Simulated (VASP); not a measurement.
# SnTe5 (P4/mmm) in VASP: notebook, part 2 of 2

VASP 6.6.1.

**4. Single point, PBE**

This run uses another cell than the first one, of 35.53 Å³/atom, 1.236 times its volume.

Input file INCAR:

```
  PREC = Accurate
  ENCUT = 520
  EDIFF = 1E-6
  ISMEAR = 0
  SIGMA = 0.1
  LREAL = False
  LASPH = True
  NELM = 100
  ALGO = Normal
  ISIF = 2
  LWAVE = False
  LCHARG = True
  GGA = PE
  LELF = True
  LVHAR = True
  NBANDS = 31
```

Input file KPOINTS:

```
Automatic mesh
0
Gamma
  6 6 1
```

Input file POSCAR:

```
SnTe5
1.0
    3.6919635600      0.0000000000      0.0000000000
    0.0000000000      3.6919635600      0.0000000000
    0.0000000000      0.0000000000     15.6390387600
Sn Te
1 5
Direct
    0.5000000000      0.5000000000      0.0000000000
    0.5000000000      0.5000000000      0.3344822800
    0.5000000000      0.5000000000      0.6655177200
    0.0000000000      0.0000000000      0.1759868000
    0.0000000000      0.0000000000      0.8240132000
    0.0000000000      0.0000000000      0.5000000000
```

On the command line:

```sh
$ cat potpaw_PBE.64/Sn_d/POTCAR potpaw_PBE.64/Te/POTCAR > POTCAR
$ mpirun -np 1 vasp_std > vasp.out
```

It took 2.1 min on 1 thread of Intel Xeon 6975P-C, shared host; peak memory 0.31 GiB.

It converged, with:

```
Free energy            : -16.4951 eV
Pressure               : -6.4 GPa
Largest force          : 0.242 eV/Å
Band gap on the k mesh : zero (band 22 reaches 6.06 eV, above the bottom of band 23 at 3.83 eV)
```

Forces on the atoms (eV/Å):
```
Sn   0.000  0.000  0.000
Te   0.000  0.000  0.148
Te   0.000  0.000 -0.148
Te   0.000  0.000 -0.242
Te   0.000  0.000  0.242
Te   0.000  0.000  0.000
```

Stress tensor (GPa, compression positive):
```
-5.64  0.00  0.00
 0.00 -5.64  0.00
 0.00  0.00 -7.90
```

Levels at points of the mesh, in eV from the Fermi level:
```csv
k point,band 19,band 20,band 21,band 22,band 23,band 24
"(0.00, 0.00, 0.00)",0.24,0.24,0.36,0.73,1.18,1.18
"(0.50, 0.00, 0.00)",-1.13,0.61,0.66,0.88,0.95,1.00
"(0.50, 0.50, 0.00)",-1.82,-1.41,-1.41,-1.41,-1.35,-1.34
```

Caveat: the k points lie up to 0.40 Å⁻¹ apart; spin-orbit coupling is left out, which moves the levels of the heavy elements.

**5. Relaxation of cell and atoms, PBE**

Input file INCAR:

```
SYSTEM = SnTe5
PREC = Accurate ; ENCUT = 600
EDIFF = 1E-6 ; ISMEAR = 0
SIGMA = 0.1 ; LREAL = .FALSE.
LASPH = .TRUE. ; NELM = 60
ALGO = Normal ; ISIF = 3
LWAVE = .FALSE. ; LCHARG = .FALSE.
GGA = PE ; IBRION = 2
NSW = 90 ; EDIFFG = -0.04
```

Input file KPOINTS:

```
Automatic mesh
0
G
  4 4 2
  0 0 0
```

Input file POSCAR:

```
SnTe5
1.0
    3.7768406767      0.0000000000      0.0000000000
    0.0000000000      3.7768406767      0.0000000000
    0.0000000000      0.0000000000     12.0913220392
Sn Te
1 5
Direct
    0.5000000000      0.5000000000      0.0000000000
    0.5000000000      0.5000000000      0.3427676019
    0.5000000000      0.5000000000      0.6572323981
    0.0000000000      0.0000000000      0.1591559883
    0.0000000000      0.0000000000      0.8408440117
    0.0000000000      0.0000000000      0.5000000000
```

On the command line:

```sh
$ cat potpaw_PBE.64/Sn_d/POTCAR potpaw_PBE.64/Te/POTCAR > POTCAR
$ mpirun -np 1 vasp_std > vasp.out
```

Run time: 10 min. Hardware: 1 thread of Intel Xeon 6975P-C, shared host; peak memory 0.33 GiB.

Results (log left out):

- Free energy: -18.3344 eV
- Relaxed volume: 29.09 Å³/atom
- Relaxed cell: a = 3.838 Å, b = 3.838 Å, c = 11.846 Å, α = 90.00°, β = 90.00°, γ = 90.00°
- Space group after relaxing (to 0.05 Å): P4/mmm (No. 123)
- Energy gained by relaxing: 6.0 meV/atom
- Ionic steps: 7
- Pressure after relaxing: -0.1 GPa
- Largest force after relaxing: 0.022 eV/Å

Forces on the atoms (eV/Å):
```
Sn   0.000  0.000  0.000
Te   0.000  0.000 -0.022
Te   0.000  0.000  0.022
Te   0.000  0.000 -0.012
Te   0.000  0.000  0.012
Te   0.000  0.000  0.000
```

Stress tensor (GPa, compression positive):
```
-0.09  0.00  0.00
 0.00 -0.09  0.00
 0.00  0.00 -0.02
```

The path:
```
step  energy change (eV)  largest force (eV/Å)  pressure (GPa)  volume (Å³)
   1              0.0000                0.0627            0.70       172.48
   2             -0.0317                0.0639           -0.30       175.61
   3             -0.0318                0.0640           -0.38       175.86
   4             -0.0350                0.0715            0.04       174.37
   5             -0.0351                0.0721            0.09       174.20
   6             -0.0357                0.0514            0.01       174.34
   7             -0.0360                0.0222           -0.07       174.53
```

Final structure:
```yaml
crystal:
  lattice:
    - [3.83836, 0.00000, 0.00000]
    - [0.00000, 3.83836, 0.00000]
    - [0.00000, 0.00000, 11.84592]
  atoms:
    - { symbol: Sn, position: [0.50000, 0.50000, 0.00000] }
    - { symbol: Te, position: [0.50000, 0.50000, 0.34133] }
    - { symbol: Te, position: [0.50000, 0.50000, 0.65867] }
    - { symbol: Te, position: [0.00000, 0.00000, 0.15943] }
    - { symbol: Te, position: [0.00000, 0.00000, 0.84057] }
    - { symbol: Te, position: [0.00000, 0.00000, 0.50000] }
```

Levels at points of the mesh, in eV from the Fermi level:
```csv
k point,band 18,band 19,band 20,band 21,band 22,band 23,band 24,band 25,band 26
"(0.00, 0.00, 0.00)",-1.39,-1.27,-1.27,0.40,0.75,0.75,0.80,1.83,1.83
"(0.50, 0.00, 0.00)",-0.69,-0.53,-0.41,-0.30,-0.07,0.02,0.19,1.54,1.68
"(0.50, 0.50, 0.00)",-2.63,-2.56,-2.49,-1.74,-1.74,-1.53,-0.65,-0.65,-0.02
"(0.00, 0.00, 0.50)",-1.05,-0.84,-0.42,-0.42,-0.03,-0.03,1.97,2.28,2.28
"(0.50, 0.00, 0.50)",-0.51,-0.40,-0.15,0.01,0.25,0.40,0.79,0.99,1.09
"(0.50, 0.50, 0.50)",-3.10,-2.93,-2.90,-2.90,-1.32,-0.82,-0.82,0.51,0.51
```

Caveat: the k points lie up to 0.41 Å⁻¹ apart in the final cell; the bands computed are all filled at some k points, so no gap is given; spin-orbit coupling is left out, which moves the levels of the heavy elements.

**6. Relaxation of cell and atoms, PBE**

This run uses another cell than the first one, of 35.53 Å³/atom, 1.236 times its volume.

Input file INCAR:

```
SYSTEM = SnTe5
ALGO     = Normal         ! electronic algorithm
EDIFF    = 1E-6           ! SCF threshold, eV
EDIFFG   = -0.04          ! ionic threshold
ENCUT    = 600            ! plane-wave cutoff, eV
GGA      = PE             ! functional
IBRION   = 2              ! ionic algorithm
ISIF     = 3              ! what is computed and relaxed
ISMEAR   = 0              ! smearing method
LASPH    = .TRUE.         ! aspherical terms in the spheres
LCHARG   = .FALSE.        ! write CHGCAR
LREAL    = .FALSE.        ! projectors in reciprocal space
LWAVE    = .FALSE.        ! write WAVECAR
NELM     = 100            ! most SCF steps
NSW      = 90             ! ionic steps
PREC     = Accurate       ! precision mode
SIGMA    = 0.1            ! smearing width, eV
```

Input file KPOINTS:

```
k-points
0
G
  6 6 1
  0 0 0
```

Input file POSCAR:

```
SnTe5
1.0
    3.6919635600      0.0000000000      0.0000000000
    0.0000000000      3.6919635600      0.0000000000
    0.0000000000      0.0000000000     15.6390387600
Sn Te
1 5
Direct
    0.5000000000      0.5000000000      0.0000000000
    0.5000000000      0.5000000000      0.3344822800
    0.5000000000      0.5000000000      0.6655177200
    0.0000000000      0.0000000000      0.1759868000
    0.0000000000      0.0000000000      0.8240132000
    0.0000000000      0.0000000000      0.5000000000
```

Potentials or basis: VASP PAW PBE potentials, release 64 (Sn_d, Te).

On the command line:

```sh
$ cat potpaw_PBE.64/Sn_d/POTCAR potpaw_PBE.64/Te/POTCAR > POTCAR
$ mpirun -np 1 vasp_std > vasp.out
```

OUTCAR:

```text
SYSTEM = SnTe5
   EDIFF = 1E-6
   EDIFFG = -0.04
   ENCUT = 600
   GGA = PE
   IBRION = 2
   ISIF = 3
   ISMEAR = 0
   LASPH = .TRUE.
   LREAL = .FALSE.
   NELM = 100
   NSW = 90
   PREC = Accurate

 ion  position               nearest neighbor table
   1  0.500  0.500  0.000-
   2  0.500  0.500  0.334-   4 3.60   4 3.60   4 3.60   4 3.60   6 3.68   6 3.68   6 3.68   6 3.68

   3  0.500  0.500  0.666-   5 3.60   5 3.60   5 3.60   5 3.60   6 3.68   6 3.68   6 3.68   6 3.68

   4  0.000  0.000  0.176-   2 3.60   2 3.60   2 3.60   2 3.60
   5  0.000  0.000  0.824-   3 3.60   3 3.60   3 3.60   3 3.60
   6  0.000  0.000  0.500-   2 3.68   3 3.68   2 3.68   3 3.68   2 3.68   3 3.68   2 3.68   3 3.68

  LATTYP: Found a simple tetragonal cell.
 ALAT       =     3.6919635600
 C/A-ratio  =     4.2359678003

  Lattice vectors:

 A1 = (   3.6919635600,   0.0000000000,   0.0000000000)
 A2 = (   0.0000000000,   3.6919635600,   0.0000000000)
 A3 = (   0.0000000000,   0.0000000000,  15.6390387600)

Analysis of symmetry for initial positions (statically):
=====================================================================
 Subroutine PRICEL returns:
 Original cell was already a primitive cell.

 Routine SETGRP: Setting up the symmetry group for a
 simple tetragonal supercell.

[... 157 lines left out ...]
  ext. energy  EPLUGINS =         0.00000000
  ---------------------------------------------------
  free energy    TOTEN  =       -16.48375529 eV

  energy without entropy =      -16.45244571  energy(sigma->0) =      -16.46810050

 E-fermi :   5.2062     XC(G=0):  -9.1159

 val. band max:        5.1914609063   @ k =   0.3333   0.1667   0.0000
 cond. band min:       5.2257173627   @ k =   0.5000   0.1667   0.0000
 fundamental gap:      0.0342564564
 Fermi energy:         5.2062268438

 k-point     1 :       0.0000    0.0000    0.0000
  band No.  band energies     occupation
      1     -16.8770      2.00000
      2     -16.8718      2.00000
      3     -16.8377      2.00000
      4     -16.8377      2.00000
      5     -16.8115      2.00000
      6      -7.1591      2.00000
[... 392 lines left out ...]
  FREE ENERGIE OF THE ION-ELECTRON SYSTEM (eV)
  ---------------------------------------------------
  free  energy   TOTEN  =       -17.5544996285 eV

  energy  without entropy=      -17.5163869127  energy(sigma->0) =      -17.53544327

[... ionic steps 4 to 7 ...]

--------------------------------------- Ionic step        8  -------------------------------------------

 number of electron      44.0000012 magnetization

------------------------ aborting loop because EDIFF is reached ----------------------------------------
[... 75 lines left out ...]
--------------------------------------- Ionic step       10  -------------------------------------------

 number of electron      44.0000009 magnetization

 Free energy of the ion-electron system (eV)
  ---------------------------------------------------
  ext. energy  EPLUGINS =         0.00000000
  ---------------------------------------------------
  free energy    TOTEN  =       -18.28444803 eV

  energy without entropy =      -18.26187047  energy(sigma->0) =      -18.27315925

 E-fermi :   7.4669     XC(G=0): -10.0223

 val. band max:        7.4442375722   @ k =   0.1667   0.1667   0.0000
 cond. band min:       7.5857897036   @ k =   0.1667   0.0000   0.0000
 fundamental gap:      0.1415521315
 Fermi energy:         7.4668766088

 k-point     1 :       0.0000    0.0000    0.0000
  band No.  band energies     occupation
      1     -14.0178      2.00000
      2     -13.9965      2.00000
      3     -13.9762      2.00000
      4     -13.9762      2.00000
      5     -13.9667      2.00000
      6      -6.1239      2.00000
[... 312 lines left out ...]
  FREE ENERGIE OF THE ION-ELECTRON SYSTEM (eV)
  ---------------------------------------------------
  free  energy   TOTEN  =       -18.2844480268 eV

  energy  without entropy=      -18.2618704671  energy(sigma->0) =      -18.27315925

 reached required accuracy - stopping structural energy minimisation
```

CONTCAR:

```text
SnTe5
   1.00000000000000
     3.7737048959835042   -0.0000000000000000    0.0000000000000000
     0.0000000000000000    3.7737048959835042   -0.0000000000000000
     0.0000000000000000   -0.0000000000000000   12.1237839660422715
  Sn              Te
     1     5
Direct
     0.5000000000000000    0.5000000000000000    0.0000000000000000
     0.5000000000000000    0.5000000000000000    0.3437822062404595
     0.5000000000000000    0.5000000000000000    0.6562177937595406
     0.0000000000000000    0.0000000000000000    0.1594343310109318
     0.0000000000000000    0.0000000000000000    0.8405656689890681
     0.0000000000000000    0.0000000000000000    0.5000000000000000

  0.00000000E+00  0.00000000E+00  0.00000000E+00
  0.00000000E+00  0.00000000E+00  0.00000000E+00
  0.00000000E+00  0.00000000E+00  0.00000000E+00
  0.00000000E+00  0.00000000E+00  0.00000000E+00
  0.00000000E+00  0.00000000E+00  0.00000000E+00
  0.00000000E+00  0.00000000E+00  0.00000000E+00
```

It took 17 min on 1 thread of Intel Xeon 6975P-C, shared host; peak memory 0.39 GiB.

What came out:

```yaml
Free_energy: -18.2844 eV
Relaxed_volume: 28.78 Å³/atom
Relaxed_cell: a = 3.774 Å, b = 3.774 Å, c = 12.124 Å, α = 90.00°, β = 90.00°, γ = 90.00°
Space_group_after_relaxing_to_0.05_Å: P4/mmm (No. 123)
Energy_gained_by_relaxing: 300.1 meV/atom
Ionic_steps: 10
Pressure_after_relaxing: 0.0 GPa
Largest_force_after_relaxing: 0.028 eV/Å
```

Forces on the atoms (eV/Å):
```
Sn   0.000  0.000  0.000
Te   0.000  0.000 -0.027
Te   0.000  0.000  0.027
Te   0.000  0.000 -0.028
Te   0.000  0.000  0.028
Te   0.000  0.000  0.000
```

Step by step:
```
step  energy change (eV)  largest force (eV/Å)  pressure (GPa)  volume (Å³)
   1              0.0000                0.2817           -6.33       213.17
   2             -1.0689                0.4657            0.28       172.66
   3             -1.0707                0.4686            0.62       171.47
   4             -1.3001                0.3594            1.04       169.67
   5             -1.6539                0.2932            3.34       162.34
   6             -1.7760                0.1875           -0.09       172.35
   7             -1.7760                0.1896            0.00       172.17
   8             -1.7801                0.1750           -0.02       172.22
   9             -1.7908                0.1361           -0.06       172.37
  10             -1.8007                0.0285           -0.02       172.65
```

Final structure:
```
Sn Te
1.0
     3.77370    0.00000    0.00000
     0.00000    3.77370    0.00000
     0.00000    0.00000   12.12378
Sn Te
1 5
Direct
  0.50000 0.50000 0.00000
  0.50000 0.50000 0.34378
  0.50000 0.50000 0.65622
  0.00000 0.00000 0.15943
  0.00000 0.00000 0.84057
  0.00000 0.00000 0.50000
```

Levels at points of the mesh, in eV from the Fermi level:
```
           k point  band 17  band 18  band 19  band 20  band 21  band 22  band 23  band 24  band 25  band 26
(0.00, 0.00, 0.00)    -1.03    -1.03    -0.96    -0.96     0.72     0.95     0.95     1.15     2.12     2.12
(0.50, 0.00, 0.00)    -1.10    -0.77    -0.37    -0.23    -0.04     0.31     0.38     0.56     1.80     1.98
(0.50, 0.50, 0.00)    -4.12    -2.46    -2.37    -2.25    -1.78    -1.78    -1.28    -0.60    -0.60    -0.03
```

Caveat: the k points lie up to 0.52 Å⁻¹ apart in the final cell; the volume moved by over 15 % at a fixed basis, so the end points are rough; the bands computed are all filled at some k points, so no gap is given; spin-orbit coupling is left out, which moves the levels of the heavy elements.

**7. Single point, PBE**

This run uses another cell than the first one, of 28.81 Å³/atom, 1.002 times its volume.

Input file INCAR:

```
SYSTEM = SnTe5
PREC = Accurate
ENCUT = 520
EDIFF = 1E-6
ISMEAR = 0
SIGMA = 0.1
LREAL = .False.
LASPH = .True.
NELM = 100
ALGO = Normal
ISIF = 2
LWAVE = .False.
LCHARG = .True.
GGA = PE
LELF = .True.
LVHAR = .True.
NBANDS = 31
```

Input file KPOINTS:

```
regular mesh
0
Gamma
  10 10 4
  0 0 0
```

Input file POSCAR:

```
SnTe5
1.0
    3.8908348537      0.0000000000      0.0000000000
    0.0000000000      3.8908348537      0.0000000000
    0.0000000000      0.0000000000     11.4188759802
Sn Te
1 5
Direct
    0.5000000000      0.5000000000      0.0000000000
    0.5000000000      0.5000000000      0.3408451745
    0.5000000000      0.5000000000      0.6591548255
    0.0000000000      0.0000000000      0.1605200077
    0.0000000000      0.0000000000      0.8394799923
    0.0000000000      0.0000000000      0.5000000000
```

On the command line:

```sh
$ cat potpaw_PBE.64/Sn_d/POTCAR potpaw_PBE.64/Te/POTCAR > POTCAR
$ mpirun -np 1 vasp_std > vasp.out
```

It took 11 min on 1 thread of Intel Xeon 6975P-C, shared host; peak memory 0.46 GiB.

The run converged. Its results:

* Free energy: -18.3911 eV
* Pressure: -0.1 GPa
* Largest force: 0.004 eV/Å
* Band gap on the k mesh: zero (band 22 reaches 8.28 eV, above the bottom of band 23 at 6.11 eV)

Forces in eV/Å, atoms in the order of the input:
```
Sn   0.000  0.000  0.000
Te   0.000  0.000  0.003
Te   0.000  0.000 -0.003
Te   0.000  0.000  0.004
Te   0.000  0.000 -0.004
Te   0.000  0.000  0.000
```

Levels at points of the mesh, in eV from the Fermi level:
```csv
k point,band 19,band 20,band 21,band 22,band 23,band 24,band 25,band 26
"(0.00, 0.00, 0.00)",-1.44,-1.44,0.24,0.66,0.79,0.79,1.80,1.80
"(0.50, 0.00, 0.00)",-0.66,-0.34,-0.25,-0.14,0.03,0.04,1.40,1.57
"(0.50, 0.50, 0.00)",-2.68,-2.61,-1.61,-1.51,-1.51,-0.49,-0.49,0.26
"(0.00, 0.00, 0.50)",-1.01,-0.52,-0.52,-0.09,-0.09,2.00,2.31,2.31
"(0.50, 0.00, 0.50)",-0.65,-0.37,-0.16,0.11,0.50,0.88,0.91,1.09
"(0.50, 0.50, 0.50)",-3.14,-2.81,-2.81,-1.20,-0.73,-0.70,0.72,0.84
```

Caveat: spin-orbit coupling is left out, which moves the levels of the heavy elements.

**8. Summary**

```tsv
task	cell	k mesh	cutoff (eV)	gap on the mesh (eV)	pressure (GPa)	relaxed volume (Å³/atom)	largest force (eV/Å)
single point	a = 3.777, b = 3.777, c = 12.091 Å, 6 atoms	6 × 6 × 1	520	none	0.0	-	0.02
single point	a = 3.847, b = 3.847, c = 11.796 Å, 6 atoms	4 × 4 × 2	520	none	-0.1	-	0.01
single point	a = 3.692, b = 3.692, c = 15.639 Å, 6 atoms	6 × 6 × 1	520	none	-6.4	-	0.24
relaxation of cell and atoms	relaxed from a = 3.777, b = 3.777, c = 12.091 Å, 6 atoms	4 × 4 × 2	600	-	-0.1	29.09	0.02
relaxation of cell and atoms	relaxed from a = 3.692, b = 3.692, c = 15.639 Å, 6 atoms	6 × 6 × 1	600	-	0.0	28.78	0.03
single point	a = 3.891, b = 3.891, c = 11.419 Å, 6 atoms	10 × 10 × 4	520	none	-0.1	-	-
```

Alike in all rows: level PBE; potentials or basis VASP PAW PBE potentials, release 64 (Sn_d, Te); no spin polarisation; smearing gaussian 0.1 eV.

Caveats: some runs use coarse meshes; spin-orbit coupling is left out, which moves the levels of the heavy elements; the bands computed are all filled at some k points, so no gap is given (some runs); the volume moved by over 15 % at a fixed basis, so the end points are rough (some runs).

Total energies depend on the potentials used, so only differences within one code and one set of settings carry meaning.

A second look at the settings:

There is a warning in the output of some of the VASP runs behind these results:

```
Your highest band is occupied at some k-points! Unless you are
performing a calculation for an insulator or semiconductor, without
unoccupied bands, you have included TOO FEW BANDS!! Please increase
the parameter NBANDS in file INCAR to ensure that the highest band
is unoccupied at all k-points. It is always recommended to include
a few unoccupied bands to accelerate the convergence of
molecular-dynamics runs (even for insulators or semiconductors),
since the presence of unoccupied bands improves wavefunction
prediction and helps to suppress 'band-crossings'.
```

With so few bands the highest one wasn't always empty. A run without an empty band can't tell whether further states should be occupied, and if they should, its results are off.

The runs in the next table were repeated with the change shown and all else as before. The warning no longer appears. No other runs are compared here.

| run | change | quantity | first run | second run |
| --- | --- | --- | --- | --- |
| SnTe5, PBE, 6×6×1 mesh | NBANDS default → 37 | relaxed volume per atom (Å³) | 28.78 | 28.82 |
| SnTe5, PBE, 4×4×2 mesh | NBANDS default → 37 | relaxed volume per atom (Å³) | 29.09 | 29.09 |

The values in the table hardly move, which could only be known by checking.

All runs used VASP 6.6.1, the later ones in a build with local bug fixes. The second runs took 5.1 min to 18 min each on one core of an Intel Xeon, on a shared host.
